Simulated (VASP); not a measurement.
# SiGe (Pmma) in VASP: G0W0 quasiparticle levels with PBE

Aim: the G0W0 quasiparticle levels of SiGe with PBE.

Program: VASP 6.6.1. These are calculated values, not measurements. Logs are shortened: lines on timing, memory, paths and dates and some standing lists are left out, and cuts for length are marked.

### 1 The cell of the first run

Symmetry: Pmma, No. 51, orthorhombic system. Conventional cell: a = 3.925 Å, b = 3.931 Å, c = 5.537 Å, α = 90.00°, β = 90.00°, γ = 90.00°. Within 3.1 Å of Si (site symmetry mm2) lie 2 Si at 2.37 Å and 2 Ge at 2.40 Å. Within 3.2 Å of Ge (site symmetry mm2) lie 2 Si at 2.40 Å and 2 Ge at 2.44 Å.

### 2 G0W0 quasiparticle levels, PBE

POSCAR

```
SiGe
1.0
    3.9252813494      0.0000000000      0.0000000000
    0.0000000000      3.9305886230      0.0000000000
    0.0000000000      0.0000000000      5.5368564565
Si Ge
2 2
Direct
    0.7500000000      0.0000000000      0.8799877307
    0.2500000000      0.0000000000      0.1200122693
    0.2500000000      0.5000000000      0.3693836834
    0.7500000000      0.5000000000      0.6306163166
```

INCAR.step1

```
PREC     = Accurate       # precision mode
ENCUT    = 500            # plane-wave cutoff, eV
EDIFF    = 1E-8           # SCF threshold, eV
ISMEAR   = 0              # smearing method
SIGMA    = 0.01           # smearing width, eV
LREAL    = False          # projectors in reciprocal space
LASPH    = True           # aspherical terms in the spheres
NELM     = 60             # most SCF steps
ALGO     = Normal         # electronic algorithm
LWAVE    = True           # write WAVECAR
LCHARG   = False          # write CHGCAR
GGA      = PE             # functional
```

INCAR.step2

```
PREC     = Accurate       # precision mode
ENCUT    = 500            # plane-wave cutoff, eV
EDIFF    = 1E-8           # SCF threshold, eV
ISMEAR   = 0              # smearing method
SIGMA    = 0.01           # smearing width, eV
LREAL    = False          # projectors in reciprocal space
LASPH    = True           # aspherical terms in the spheres
NELM     = 1              # most SCF steps
ALGO     = Exact          # electronic algorithm
LWAVE    = True           # write WAVECAR
LCHARG   = False          # write CHGCAR
GGA      = PE             # functional
NBANDS   = 339            # bands
LOPTICS  = True           # frequency-dependent dielectric function
ISTART   = 1
```

INCAR.step3

```
PREC     = Accurate       # precision mode
ENCUT    = 500            # plane-wave cutoff, eV
EDIFF    = 1E-8           # SCF threshold, eV
ISMEAR   = 0              # smearing method
SIGMA    = 0.01           # smearing width, eV
LREAL    = False          # projectors in reciprocal space
LASPH    = True           # aspherical terms in the spheres
ALGO     = EVGW0          # electronic algorithm
LWAVE    = False          # write WAVECAR
LCHARG   = False          # write CHGCAR
GGA      = PE             # functional
NELMGW   = 1            
NBANDS   = 339            # bands
ENCUTGW  = 140.0          # cutoff of the response function
NOMEGA   = 96             # frequency points
PRECFOCK = Fast         
ISTART   = 1            
NBANDSGW = 26           
OMEGAMAX = 20
```

KPOINTS

```
regular mesh
0
Gamma
  4 4 2
```

Potentials or basis: VASP PAW PBE potentials, release 64 (Si_GW, Ge_d_GW).

Command:

```
$ cat potpaw_PBE.64/Si_GW/POTCAR potpaw_PBE.64/Ge_d_GW/POTCAR > POTCAR
$ cp INCAR.step1 INCAR
$ mpirun -np 1 vasp_std > vasp.out
$ cp INCAR.step2 INCAR
$ mpirun -np 1 vasp_std > vasp.out
$ cp INCAR.step3 INCAR
$ mpirun -np 1 vasp_std > vasp.out
```

OUTCAR:

```text
PREC = Accurate
   ENCUT = 500
   EDIFF = 1E-8
   ISMEAR = 0
   LREAL = False
   LASPH = True
   GGA = PE
   NELMGW = 1
   ENCUTGW = 140.0
   PRECFOCK = Fast
   ISTART = 1

 ion  position               nearest neighbor table
   1  0.750  0.000  0.880-   2 2.37   2 2.37   4 2.40   4 2.40
   2  0.250  0.000  0.120-   1 2.37   1 2.37   3 2.40   3 2.40
   3  0.250  0.500  0.369-   2 2.40   2 2.40   4 2.44   4 2.44
   4  0.750  0.500  0.631-   1 2.40   1 2.40   3 2.44   3 2.44

  LATTYP: Found a simple orthorhombic cell.
 ALAT       =     3.9252813494
 B/A-ratio  =     1.0013520747
 C/A-ratio  =     1.4105629543

  Lattice vectors:

 A1 = (   3.9252813494,   0.0000000000,   0.0000000000)
 A2 = (   0.0000000000,   3.9305886230,   0.0000000000)
 A3 = (   0.0000000000,   0.0000000000,   5.5368564565)

Analysis of symmetry for initial positions (statically):
=====================================================================
 Subroutine PRICEL returns:
 Original cell was already a primitive cell.

 Routine SETGRP: Setting up the symmetry group for a
 simple orthorhombic supercell.

 Subroutine GETGRP returns: Found  8 space group operations
 (whereof  4 operations were pure point group operations)
 out of a pool of  8 trial point group operations.

The static configuration has the point symmetry C_2h.
 The point group associated with its full space group is D_2h.

Analysis of symmetry for dynamics (positions and initial velocities):
=====================================================================
 Subroutine PRICEL returns:
 Original cell was already a primitive cell.

 Routine SETGRP: Setting up the symmetry group for a
 simple orthorhombic supercell.

 Subroutine GETGRP returns: Found  8 space group operations
 (whereof  4 operations were pure point group operations)
 out of a pool of  8 trial point group operations.

The dynamic configuration has the point symmetry C_2h.
 The point group associated with its full space group is D_2h.

 Subroutine INISYM returns: Found  8 space group operations
 (whereof  4 operations are pure point group operations),
 and found     1 'primitive' translations

----------------------------------------------------------------------------------------

                                     Primitive cell

  volume of cell :      85.4263

  direct lattice vectors                    reciprocal lattice vectors
     3.925281349  0.000000000  0.000000000     0.254758809  0.000000000  0.000000000
     0.000000000  3.930588623  0.000000000     0.000000000  0.254414821  0.000000000
     0.000000000  0.000000000  5.536856456     0.000000000  0.000000000  0.180607897

  length of vectors
     3.925281349  3.930588623  5.536856456     0.254758809  0.254414821  0.180607897

  position of ions in fractional coordinates (direct lattice)
     0.750000000  0.000000000  0.879987731
     0.250000000  0.000000000  0.120012269
     0.250000000  0.500000000  0.369383683
     0.750000000  0.500000000  0.630616317

  ion indices of the primitive-cell ions
   primitive index   ion index
                 1           1
                 2           2
                 3           3
                 4           4

----------------------------------------------------------------------------------------

 KPOINTS: regular mesh

Automatic generation of k-mesh.
 Grid dimensions read from file:
 generate k-points for:    4    4    2

 Generating k-lattice:

  Cartesian coordinates                     Fractional coordinates (reciprocal lattice)
     0.063689702  0.000000000  0.000000000     0.250000000  0.000000000  0.000000000
     0.000000000  0.063603705  0.000000000     0.000000000  0.250000000  0.000000000
     0.000000000  0.000000000  0.090303948     0.000000000  0.000000000  0.500000000

  Length of vectors
     0.063689702  0.063603705  0.090303948

  Shift w.r.t. Gamma in fractional coordinates (k-lattice)
     0.000000000  0.000000000  0.000000000

 Subroutine IBZKPT returns following result:
 ===========================================

 Found     18 irreducible k-points:

 Following reciprocal coordinates:
            Coordinates               Weight
  0.000000  0.000000  0.000000      1.000000
  0.250000  0.000000  0.000000      2.000000
  0.500000  0.000000  0.000000      1.000000
  0.000000  0.250000  0.000000      2.000000
  0.250000  0.250000  0.000000      4.000000
  0.500000  0.250000  0.000000      2.000000
[... 10 lines left out ...]
  0.250000  0.500000  0.500000      2.000000
  0.500000  0.500000  0.500000      1.000000
   k-points           NKPTS =     18   k-points in BZ     NKDIM =     32   number of bands    NBANDS=    339
   number of dos      NEDOS =    301   number of ions     NIONS =      4
   total plane-waves  NPLWV =  36000
   dimension x,y,z NGX =    30 NGY =   30 NGZ =   40
   dimension x,y,z NGXF=    60 NGYF=   60 NGZF=   80
   ions per type =               2   2
   NGX,Y,Z   is equivalent  to a cutoff of  12.71, 12.69, 12.01 a.u.
   NGXF,Y,Z  is equivalent  to a cutoff of  25.41, 25.38, 24.02 a.u.
 SYSTEM =  unknown system
   PREC   = accura    normal or accurate (medium, high low for compatibility)
   ISTART =      1    job   : 0-new  1-cont  2-samecut
   ICHARG =      0    charge: 1-file 2-atom 10-const
   ISPIN  =      1    spin polarized calculation?
   LNONCOLLINEAR =      F non collinear calculations
   LSORBIT =      F    spin-orbit coupling
   LASPH  =      T    aspherical Exc in radial PAW
   ENCUT  =  500.0 eV  36.75 Ry    6.06 a.u.   7.16  7.17 10.09*2*pi/ulx,y,z
   NELM   =     60;   NELMIN=  2; NELMDL=  0     # of ELM steps
   EDIFF  = 0.1E-07   stopping-criterion for ELM
   LREAL  =      F    real-space projection
   EDIFFG = 0.1E-06   stopping-criterion for IOM
   NSW    =      0    number of steps for IOM
   IBRION =     -1    ionic relax: 0-MD 1-quasi-New 2-CG
   NFREE  =      0    steps in history (QN), initial steepest desc. (CG)
   ISIF   =      0    stress and relaxation
   ISYM   =      3    0-nonsym 1-usesym 2-fastsym
   POTIM  = 0.5000    time-step for ionic-motion
   TEBEG  =    0.0;   TEEND  =   0.0 temperature during run
   PSTRESS=    0.0 pullay stress
   NELECT =      36.0000    total number of electrons
   NUPDOWN=      -1.0000    fix difference up-down
   EMIN   =  10.00;   EMAX   =-10.00  energy-range for DOS
   EFERMI =   0.00;   METHOD = LEGACY
   ISMEAR =     0;   SIGMA  =   0.01  broadening in eV -4-tet -1-fermi 0-gaus
   EFERMI_NEDOS =   21; number of points for ismear=-14 and -15
   IALGO  =     38    algorithm
   IMIX   =      4    mixing-type and parameters
     AMIX     =   0.40;   BMIX     =  1.00
     AMIX_MAG =   1.60;   BMIX_MAG =  1.00
  volume/ion in A,a.u.               =      21.36       144.12
  Fermi-wavevector in a.u.,A,eV,Ry     =   1.227378  2.319409 20.496599  1.506458
  Thomas-Fermi vector in A             =   2.362344
   LORBIT       =      0    0 simple, 1 ext, 2 COOP (PROOUT), +10 PAW based schemes
   GGA     = PE    functional components
   LHFCALC =     T    Hartree Fock is set to
   PRECFOCK=fast      Normal, Fast or Accurate (Low or Medium for compatibility)
   ENCUT4O =  -1.0   cutoff for four orbital integrals eV
   NKREDX  =     1    reduce k-point grid by
   NKREDY  =     1    reduce k-point grid by
   NKREDZ  =     1    reduce k-point grid by
   AEXX    =    1.0000 exact exchange contribution
   HFSCREEN=    0.0000 screening length (either q_TF or 0.3 A-1)
   HFSCREENC=   0.0000 screening length for correlation (either q_TF or 0.3 A-1)
   ENCUTFOCK=  -1.0 apply spherical cutoff to Coloumb kernel
   IVDW    =     0    specifies the selected vdW correction
   LEPSILON=     F    determine dielectric tensor
   LRPA    =     F    only Hartree local field effects (RPA)
   LRPAFORCE           =     F    calculate RPA forces
   ENCUTGW             = 140.0    cutoff for response function in eV
   ENCUTGWSOFT         = 112.0    soft cutoff for Coulomb kernel in GW response function in eV
   ENCUTLF             =  -1.0    cutoff for local field effects
   NELMGW              =     1    number of iterations in solving QP/BSE equation
   NELMHF              =     1    number of iterations in the inner HF iteration
   NKREDLFX            =     1    NKREDLFY  =   1   NKREDLFZ  =   1
 non-spin polarized calculation
 Gauss-broadening in eV      SIGMA  =   0.01
  energy-cutoff  :      500.00
  volume of cell :       85.43
 maximum number of plane-waves:      2212
 NGX is ok and might be reduce to    30
  NGX = 16; NGY = 16; NGZ = 24
   NGX = 15   NGY = 15   NGZ = 21
 maximum number of plane-waves:       330

 QP shifts <psi_nk| G(iteration)W_0 |psi_nk>: iteration 1
 for sc-GW calculations column KS-energies equals QP-energies in previous step
 and V_xc(KS)=  KS-energies - (<T + V_ion + V_H > + <T+V_H+V_ion>^1  + <V_x>^1)

 k-point   1 :       0.0000    0.0000    0.0000
  band No.  KS-energies  QP-energies   sigma(KS)   V_xc(KS)     V^pw_x(r,r')   Z            occupation Imag(sigma)

      1     -20.4692     -23.5101     -27.5983     -22.9879     -37.9682       0.6596       2.0000       0.2347
      2     -20.3792     -23.4318     -27.6265     -23.0287     -37.9792       0.6639       2.0000       0.2432
      3     -20.3719     -23.4294     -27.6443     -23.0261     -37.9817       0.6621       2.0000       0.2349
      4     -20.3334     -23.4136     -27.7027     -23.0602     -38.0381       0.6635       2.0000       0.2253
      5     -20.3267     -23.4289     -27.7362     -23.0811     -38.0700       0.6664       2.0000       0.2469
      6     -20.2770     -23.3781     -27.7922     -23.1268     -38.1168       0.6647       2.0000       0.2286
[... 18 lines left out ...]
     25      11.2635      11.0267      -8.0246      -7.7164      -2.7086       0.7682       0.0000      -0.2367
     26      12.3026      12.3663     -10.0025     -10.0888      -4.4020       0.7370       0.0000      -0.2601

 k-point   2 :       0.2500    0.0000    0.0000
  band No.  KS-energies  QP-energies   sigma(KS)   V_xc(KS)     V^pw_x(r,r')   Z            occupation Imag(sigma)

      1     -20.4659     -23.5081     -27.5877     -22.9833     -37.9572       0.6607       2.0000       0.2392
      2     -20.3903     -23.4396     -27.6318     -23.0296     -37.9862       0.6626       2.0000       0.2415
      3     -20.3398     -23.4216     -27.6975     -23.0552     -38.0351       0.6639       2.0000       0.2361
      4     -20.3328     -23.4147     -27.7107     -23.0703     -38.0439       0.6641       2.0000       0.2334
      5     -20.3328     -23.4147     -27.7107     -23.0703     -38.0439       0.6641       2.0000       0.2334
      6     -20.2625     -23.3627     -27.8052     -23.1403     -38.1276       0.6646       2.0000       0.2168
[... 18 lines left out ...]
     25      10.4888      10.4872      -9.6277      -9.6256      -4.1706       0.7390       0.0000      -0.2069
     26      11.7471      11.8175     -10.6042     -10.7013      -4.5170       0.7239       0.0000      -0.3113

 k-point   3 :       0.5000    0.0000    0.0000
  band No.  KS-energies  QP-energies   sigma(KS)   V_xc(KS)     V^pw_x(r,r')   Z            occupation Imag(sigma)

      1     -20.4307     -23.4756     -27.6128     -23.0073     -37.9741       0.6612       2.0000       0.2404
      2     -20.4307     -23.4756     -27.6128     -23.0073     -37.9741       0.6612       2.0000       0.2404
      3     -20.3409     -23.4253     -27.7005     -23.0576     -38.0394       0.6643       2.0000       0.2447
      4     -20.3409     -23.4253     -27.7005     -23.0576     -38.0394       0.6643       2.0000       0.2447
      5     -20.2877     -23.3595     -27.7408     -23.1068     -38.0643       0.6629       2.0000       0.2107
      6     -20.2877     -23.3595     -27.7408     -23.1068     -38.0643       0.6629       2.0000       0.2107
[... 414 lines left out ...]
      1     -20.4647     -23.5141     -27.5907     -22.9855     -37.9575       0.6622       2.0000       0.2391
      2     -20.3841     -23.4409     -27.6521     -23.0417     -37.9991       0.6630       2.0000       0.2363
      3     -20.3434     -23.4120     -27.6787     -23.0464     -38.0222       0.6624       2.0000       0.2399
      4     -20.3356     -23.4199     -27.7077     -23.0650     -38.0484       0.6643       2.0000       0.2484
      5     -20.3332     -23.4043     -27.6996     -23.0693     -38.0275       0.6633       2.0000       0.2222
      6     -20.2656     -23.3527     -27.7844     -23.1318     -38.1148       0.6635       2.0000       0.2209
[... 18 lines left out ...]
     25      11.1551      11.2122     -10.4881     -10.5664      -4.5805       0.7292       0.0000      -0.2662
     26      11.2544      11.1763      -9.7847      -9.6783      -4.1597       0.7337       0.0000      -0.2396

 k-point  18 :       0.5000    0.5000    0.5000
  band No.  KS-energies  QP-energies   sigma(KS)   V_xc(KS)     V^pw_x(r,r')   Z            occupation Imag(sigma)

      1     -20.4284     -23.4776     -27.6206     -23.0121     -37.9777       0.6617       2.0000       0.2367
      2     -20.4284     -23.4776     -27.6206     -23.0121     -37.9777       0.6617       2.0000       0.2367
      3     -20.3449     -23.4146     -27.6806     -23.0483     -38.0258       0.6627       2.0000       0.2479
      4     -20.3449     -23.4146     -27.6806     -23.0483     -38.0258       0.6627       2.0000       0.2479
      5     -20.2842     -23.3628     -27.7543     -23.1153     -38.0724       0.6636       2.0000       0.2082
      6     -20.2842     -23.3628     -27.7543     -23.1153     -38.0724       0.6636       2.0000       0.2082
[... 18 lines left out ...]
     25       9.0685       9.0454     -10.0114      -9.9800      -4.9862       0.7377       0.0000      -0.1198
     26       9.0685       9.0454     -10.0114      -9.9800      -4.9862       0.7377       0.0000      -0.1198
```

Run time: 17 min. Hardware: 1 thread of Intel Xeon 6975P-C (Granite Rapids), shared host; peak memory 2 GiB.

Results:

| Property | Result |
| --- | --- |
| Quasiparticle gap | 0.84 eV |
| Least direct quasiparticle gap | 1.04 eV |
| Band gap of the starting levels on the mesh | 0.37 eV |
| Least direct gap of the starting levels on the mesh | 0.58 eV |

Caveat: the k points lie up to 0.57 Å⁻¹ apart; screening cutoff and mesh are small and nothing is extrapolated, so the quasiparticle values aren't converged.

A second look at the settings:

There is a warning in the output of the VASP run above:

```
Automatic setting of frequency mesh for GW failed. Frequency mesh
properly not suitable for determining QP energies. Consider
increasing number of kpoints.
```

The frequency grid, with NOMEGA = 96 and OMEGAMAX = 20, is too coarse for a Kohn–Sham gap of 0.37 eV. The warning speaks of k-points, but it appears when OMEGAMAX/NOMEGA is more than about half the Kohn–Sham gap, and a denser frequency grid ends it on the same k mesh.

So the calculation was run again with this line in the INCAR, all else as before:

```
NOMEGA = 192
```

The warning no longer appears. A third run, with NOMEGA = 288, tests whether that is enough.

|  | first run | second run | third run |
| --- | --- | --- | --- |
| quasiparticle gap (eV) | 0.84 | 0.83 | 0.83 |
| least direct quasiparticle gap (eV) | 1.04 | 1.03 | 1.03 |

Here the coarse grid did little harm: the three values of the gap lie within 0.01 eV, and those of the direct gap within 0.01 eV. That could only be known by checking. The k mesh, the bands and the response cutoff are unchanged, so this says nothing about their convergence.

All runs used VASP 6.6.1, the later ones in a build with local bug fixes that don't change this comparison. The second took 25 min on one core of an Intel Xeon 6975P-C, on a shared host.
